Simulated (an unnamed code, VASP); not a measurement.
# Cross-check of SnGe between VASP and the unnamed code, part 2 of 2

Aim: how closely do two programs agree when they are given the same cell, functional and k mesh? Of the first pair: The structure shown is the end of the unnamed-code relaxation below.

VASP 6.6.1 and the unnamed code.

So far: The starting structure; the unnamed code: relaxation, PBEsol; VASP: single point, PBEsol, pair 1; Side by side.

## Step 6: VASP: single point, PBEsol, pair 2

Level of this step: PBEsol; plane waves and PAW (Ge_d, Sn_d) (VASP).

The same cell, functional, mesh and smearing now go to VASP, with its own data sets.

INCAR

```
SYSTEM = SnGe
PREC = Accurate
ENCUT = 410
EDIFF = 1E-06
NELM = 120
ISMEAR = 0
SIGMA = 0.01
LREAL = .FALSE.
ALGO = Normal
GGA = PS
NBANDS = 20
LORBIT = 11
LWAVE = .FALSE.
LCHARG = .FALSE.
ISIF = 2
LDIPOL = .TRUE.
IDIPOL = 3
DIPOL = 0.5 0.5 0.395
LVHAR = .TRUE.
LASPH = .TRUE.
GGA_COMPAT = .FALSE.
EFERMI = MIDGAP
NELMDL = -8
KPAR = 2
```

POSCAR

```
SnGe
1.0
    4.2995525570      0.0000000000      0.0000000000
   -2.1497762785      3.7235217393      0.0000000000
    0.0000000000      0.0000000000     25.3000000000
Ge Sn
1 1
Direct
    0.3333333333      0.6666666667      0.4100260410
    0.6666666667      0.3333333333      0.3804877930
```

KPOINTS

```
Automatic mesh
0
Gamma
9 9 1
0 0 0
```

PAW data sets: Ge_d and Sn_d (PBE family, release 64).

Started as:

```
mpirun -np 2 vasp_std
```

Numbers of over 12 decimals in the logs are rounded to 6 here.

The log of the run:

```text
[banner, memory and clock lines left out]
running    2 mpi-ranks, on    1 nodes
[...]
[... a notice as in an earlier step ...]

 LDA part: xc-table for (Slater+PW92), standard interpolation
 POSCAR, INCAR and KPOINTS ok, starting setup
[...]
entering main loop
       N       E                     dE             d eps       ncg     rms          rms(c)
DAV:   1     0.154750106583E+03    0.15475E+03   -0.12336E+04   592   0.105E+03
DAV:   2     0.672975609335E+01   -0.14802E+03   -0.14531E+03   560   0.248E+02
DAV:   3    -0.782592517584E+01   -0.14556E+02   -0.14529E+02   688   0.101E+02
DAV:   4    -0.824242772369E+01   -0.41650E+00   -0.41613E+00   584   0.213E+01
[...]
DAV:  23    -0.801581495985E+01   -0.15424E-05   -0.33945E-08   496   0.221E-03    0.121E-04
DAV:  24    -0.801581669028E+01   -0.17304E-05   -0.36195E-08   432   0.785E-04    0.400E-05
DAV:  25    -0.801581712180E+01   -0.43151E-06   -0.77013E-09   460   0.388E-04
   1 F= -.80158171E+01 E0= -.80158171E+01  d E =-.957806E-54
```

Hardware: 2 MPI ranks of Intel Xeon Platinum 8375C at 2.90GHz (Ice Lake), shared host.

OUTCAR, selected parts (step 6):

```text
  Total       -0.0729904     -0.0729904     -0.0642329      0.0000000      0.0000000     -0.0000000
  in kB       -0.2887211     -0.2887211     -0.2540800      0.0000000      0.0000000     -0.0000000
  external PRESSURE =      -0.2771741 kB  Pullay stress =       0.0000000 kB

 POSITION                                       TOTAL-FORCE (eV/Angst)
 -----------------------------------------------------------------------------------
     -0.00000      2.48235     10.37366         0.000000     -0.000000      0.001540
      2.14978      1.24117      9.62634        -0.000000      0.000000     -0.001540
 -----------------------------------------------------------------------------------
    total drift:                               -0.000006      0.000002      0.003802

  FREE ENERGIE OF THE ION-ELECTRON SYSTEM (eV)
  ---------------------------------------------------
  free  energy   TOTEN  =        -8.0158171218 eV

  energy  without entropy=       -8.0158171218  energy(sigma->0) =       -8.01581712

[... 1 part as in an earlier step ...]

[... 2 further parts left out ...]
[key lines of the parts left out:]
E-fermi :  -3.0955
```

The run ends at a pressure of -0.03 GPa, with forces up to 0.0015 eV/Å.

## Step 7: Differences

What differs besides the data sets and the points named for the pairs above, as far as they apply: the unnamed code takes its cutoff from its data sets, VASP runs at 410 eV. Total energies have different zeros and are not compared.

The two programs side by side:

```tsv
quantity	unnamed code	VASP	difference
gap on the k mesh (eV)	0.217	0.216	+0.001
```

A gap on the mesh is an upper bound, since the band edges may lie between its points. Where the cell holds vacuum, a pressure given here is an average over it and none of the material.

## Step 8: VASP: zone-centre phonons, PBEsol

Second derivatives magnify differences that forces hide, and they need a tight electronic threshold.

INCAR, as its differences from that of step 6:

```diff
@@ -2,4 +2,4 @@
 PREC = Accurate
-ENCUT = 410
-EDIFF = 1E-06
+ENCUT = 500
+EDIFF = 1E-08
 NELM = 120
@@ -19,5 +19,5 @@
 LVHAR = .TRUE.
+IBRION = 8
 LASPH = .TRUE.
 GGA_COMPAT = .FALSE.
-EFERMI = MIDGAP
 NELMDL = -8
```

POSCAR

```
SnGe
1.0
    4.1705570697      0.0000000000      0.0000000000
   -2.0852785348      3.6118083703      0.0000000000
    0.0000000000      0.0000000000     25.3000000000
Ge Sn
1 1
Direct
    0.3333333333      0.6666666667      0.4113566182
    0.6666666667      0.3333333333      0.3791572158
```

KPOINTS is that of step 6.

Started as:

```
mpirun -np 2 vasp_std
```

The log of the run:

```text
[... set-up lines as in an earlier step ...]
 entering main loop
       N       E                     dE             d eps       ncg     rms          rms(c)
DAV:   1     0.163904753707E+03    0.16390E+03   -0.13358E+04   576   0.122E+03
DAV:   2     0.806008696542E+01   -0.15584E+03   -0.15372E+03   556   0.267E+02
DAV:   3    -0.768057009936E+01   -0.15741E+02   -0.15709E+02   648   0.109E+02
DAV:   4    -0.824126309498E+01   -0.56069E+00   -0.56010E+00   580   0.250E+01
[...]
DAV:  26    -0.796383883143E+01   -0.77092E-07   -0.30047E-10   480   0.224E-04    0.878E-06
DAV:  27    -0.796383885020E+01   -0.18770E-07    0.48392E-10   468   0.136E-04    0.418E-06
DAV:  28    -0.796383885687E+01   -0.66739E-08    0.58236E-10   420   0.771E-05
   1 F= -.79638389E+01 E0= -.79638389E+01  d E =-.446200E-11
 Linear response reoptimize wavefunctions to high precision
DAV:   1    -0.796383885741E+01   -0.54388E-09    0.65944E-10   480   0.573E-05
DAV:   2    -0.796383885741E+01    0.00000E+00    0.67251E-10   340   0.325E-05
 Linear response DOF=           4
 Linear response progress:
[...]
RMM:  15    -0.219175593923E+00   -0.19637E-06   -0.13825E-07  3685   0.248E-04    0.248E-05
RMM:  16    -0.219175534275E+00    0.59648E-07   -0.12427E-07  3687   0.127E-04    0.751E-06
RMM:  17    -0.219175536218E+00   -0.19435E-08   -0.45350E-08  3496   0.696E-05    0.610E-06
 first order change of Fermi-energy  -0.68442E-04
 force on displaced ion       2 direction 1 : -10.727  -0.048   0.000
 Linear response progress:
  Degree of freedom:   4/  4
       N       E                     dE             d eps       ncg     rms          rms(c)
RMM:   1    -0.227348853378E+00   -0.22735E+00    0.96959E-01   574   0.113E+01
RMM:   2    -0.233999072620E+00   -0.66502E-02   -0.44085E-02   888   0.200E+00    0.258E-01
RMM:   3    -0.225301304691E+00    0.86978E-02   -0.15143E-02   862   0.954E-01    0.624E-02
RMM:   4    -0.225162933464E+00    0.13837E-03   -0.22091E-03   886   0.506E-01    0.472E-02
[...]
RMM:  23    -0.226062284832E+00   -0.47898E-07   -0.45427E-10   907   0.182E-05    0.753E-07
RMM:  24    -0.226062303969E+00   -0.19138E-07    0.14390E-10   946   0.123E-05    0.618E-07
RMM:  25    -0.226062308680E+00   -0.47104E-08   -0.14065E-10   933   0.797E-06    0.473E-07
 first order change of Fermi-energy  -0.20869E+01
 force on displaced ion       2 direction 3 :  -0.000   0.000  -6.702
 Linear response finished
```

OUTCAR, selected parts (step 8):

```text
  Total        1.7257589      1.7257589     -0.0301359      0.0000000      0.0000000      0.0000000
  in kB        7.2552339      7.2552339     -0.1266940      0.0000000      0.0000000      0.0000000
  external PRESSURE =       4.7945913 kB  Pullay stress =       0.0000000 kB

 POSITION                                       TOTAL-FORCE (eV/Angst)
 -----------------------------------------------------------------------------------
     -0.00000      2.40787     10.40732         0.000000     -0.000000     -0.001253
      2.08528      1.20394      9.59268        -0.000000      0.000000      0.001253
 -----------------------------------------------------------------------------------
    total drift:                                0.000000     -0.000000      0.000665

[... 1 part as in an earlier step ...]

[... 1 further part left out ...]
```

Energies printed during the response cycles are not total energies of the cell.

## Step 9: unnamed code: zone-centre phonons, PBEsol

The same cell, functional, mesh and smearing now go to the unnamed code, which takes its cutoff from its data sets.

The cell is taken from a series of runs on this material, whose earlier steps may have relaxed, scaled, displaced or heated it; both programs get it as it stands.

input.yaml

```yaml
crystal:
  lattice:
    - [4.1705570697, 0.0, 0.0]
    - [-2.0852785348, 3.6118083703, 0.0]
    - [0.0, 0.0, 25.3]
  atoms:
    - { symbol: Ge, position: [0.3333333333, 0.6666666667, 0.4113566182] }
    - { symbol: Sn, position: [0.6666666667, 0.3333333333, 0.3791572158] }
  periodic: [true, true, false]
kpoints:
  mp_grid: { grid: [9, 9, 1] }
hamiltonian:
  xc: pbesol
  pseudopotentials: { kind: paw, paw: { folder: soft_1 }, xc_functional: pbe }
scf:
  occupations: { method: gaussian, width: 0.01 }
output:
  eigenvalues: true
phonons:
  method: dfpt
```

Started as:

```
dft run input.yaml --threads 4 --pin off --max-ram 16384MiB --backend cpu --events-out ev --progress --plain --runs-dir out
```

The log of the run:

```text
[...]
Crystal: 2 atoms, lattice volume = 381.100 Å³
Basis set: ecut = 420 eV, 7327 PW (Γ), exchange–correlation on 60×60×360 points (8 copies of the dense FFT grid, shifted against one another)
Bands: 18, of which v1, the nominal top of the filled ones, is band 14 counted from 1 (13 counted from 0)
Symmetry: 6 space group operations
k-points: 25 of 81 (irreducible under 2 space group operations, time reversal used)
[...]
k mesh reduced under 2 symmetry operations, with k and −k counted as one. Each operation leaves every solved perturbation unchanged. A smaller set is not used because it would not reduce the number of displacements times k-points to solve
  ASR residual: 5.717e-5 → 0.000e0 eV/Å²; symmetrization residual: 2.068e-5 eV/Å²
  ASR residual per site (eV/Å²): 1.33e-5 5.72e-5
  Γ frequencies (cm⁻¹): 0.00 0.00 0.00 151.77 254.30 254.30
  non-analytic LO–TO correction: not included (Born effective charges unavailable; polar crystals: no LO–TO splitting at Γ)
[key lines of the parts left out:]
SCF converged after 12 iterations
Free energy (F): -10202.123141 eV
Fermi energy:    -4.330284 eV
```

Wall time 26 s (4 threads of Arm Neoverse V1, shared host); peak memory 1.1 GiB.

## Step 10: Comparison

What differs besides the data sets and the points named for the pairs above, as far as they apply: the cutoff is 420 eV in the unnamed code and 500 eV in VASP. Total energies have different zeros and are not compared.

The two programs side by side:

```tsv
quantity	unnamed code	VASP	difference
frequency 1 of the sorted lists (cm⁻¹)	0.0	-55.5	+55.5
```

That frequency is where the two lists differ most. Here are all the zone-centre modes by rising frequency (cm⁻¹; imaginary ones negative). Three are rigid translations and should lie at zero:

```tsv
program	modes
unnamed code	0.0, 0.0, 0.0, 151.8, 254.3, 254.3
VASP	-55.5, -0.4, -0.4, 149.4, 255.0, 255.0
```

Not compared: the zone-centre modes one by one (VASP has an acoustic mode far from zero). Where the cell holds vacuum, a pressure given here is an average over it and none of the material.

## Step 11: Results

```json
{"difference in gap on the k mesh (single point, PBEsol, pair 1)": "0.0015 eV", "difference in gap on the k mesh (single point, PBEsol, pair 2)": "0.0014 eV", "difference in frequency 1 of the sorted lists (zone-centre phonons, PBEsol)": "55 cm⁻¹"}
```

**Reading.** The difference in gap on the k mesh is 0.0015 eV (single point, PBEsol, pair 1), within the 0.08 eV picked in this series as the mark of a large difference. What causes the difference of the zone-centre phonons, PBEsol pair stays open here. 1 further pair of this series is not shown here. How closely two codes agree says nothing of how well the functional describes the real material.

## Going back: the dipole correction in a response run

The input of VASP's phonon run in step 8 combines linear response (IBRION = 8) with the dipole correction (LDIPOL). VASP doesn't warn of that, but in this version the combination can spoil the modes that move atoms along the normal. The modes show it: a free slab can be moved in any direction at no cost, so three of them must be zero, yet only two lie within 10 cm⁻¹ of zero.

The rerun leaves the dipole correction out. Changes to INCAR:

```diff
-LDIPOL = .TRUE.
-IDIPOL = 3
-DIPOL = 0.5 0.5 0.395
-LVHAR = .TRUE.
```

The runs of the test:

| run | LDIPOL |
| --- | --- |
| first run | on |
| rerun | off |
| finite displacements | on |

The modes in cm⁻¹, with imaginary ones negative and each column sorted, so that a row need not be the same vibration throughout:

| no. | first run | rerun | finite displacements | unnamed code, unchanged |
| --- | --- | --- | --- | --- |
| 1 | -55.5 | -1.0 | -0.6 | 0.0 |
| 2 | -0.4 | -0.4 | -0.3 | 0.0 |
| 3 | -0.4 | -0.4 | -0.3 | 0.0 |
| 4 | 149.4 | 153.1 | 152.4 | 151.8 |
| 5 | 255.0 | 255.1 | 254.5 | 254.3 |
| 6 | 255.0 | 255.1 | 254.5 | 254.3 |

Finite displacements (IBRION = 6) are an independent check, and do work with the dipole correction. Row by row, the rerun and that check differ by at most 0.8 cm⁻¹. The first run was on 2 MPI ranks of Intel Xeon Platinum 8375C at 2.90GHz (Ice Lake), shared host. The new runs used another build of VASP 6.6.1, on 8 MPI ranks of AMD EPYC (Zen 3) in a virtual machine, shared host.

Row by row, the first run and the rerun differ most at no. 1 (-55.5 against -1.0 cm⁻¹). Row by row, the rerun and the unnamed code differ by at most 1.4 cm⁻¹. The new values replace the first ones. The other numbers above are still those of the first settings.

[Lines on the potential files, build, host, timing and source positions are cut from VASP's logs without a mark.]

[Logs are printed without paths, hosts, clocks, repeated set-up lines and the standing remarks that a program may print on its own settings, such as how far it seeks lower states.]

[Hosts, paths, dates, database ids (printed as entryN), source tags and the programs' standing remarks are cut or masked in the printed files.]

[VASP runs that did not converge can be left out without a line of their own.]
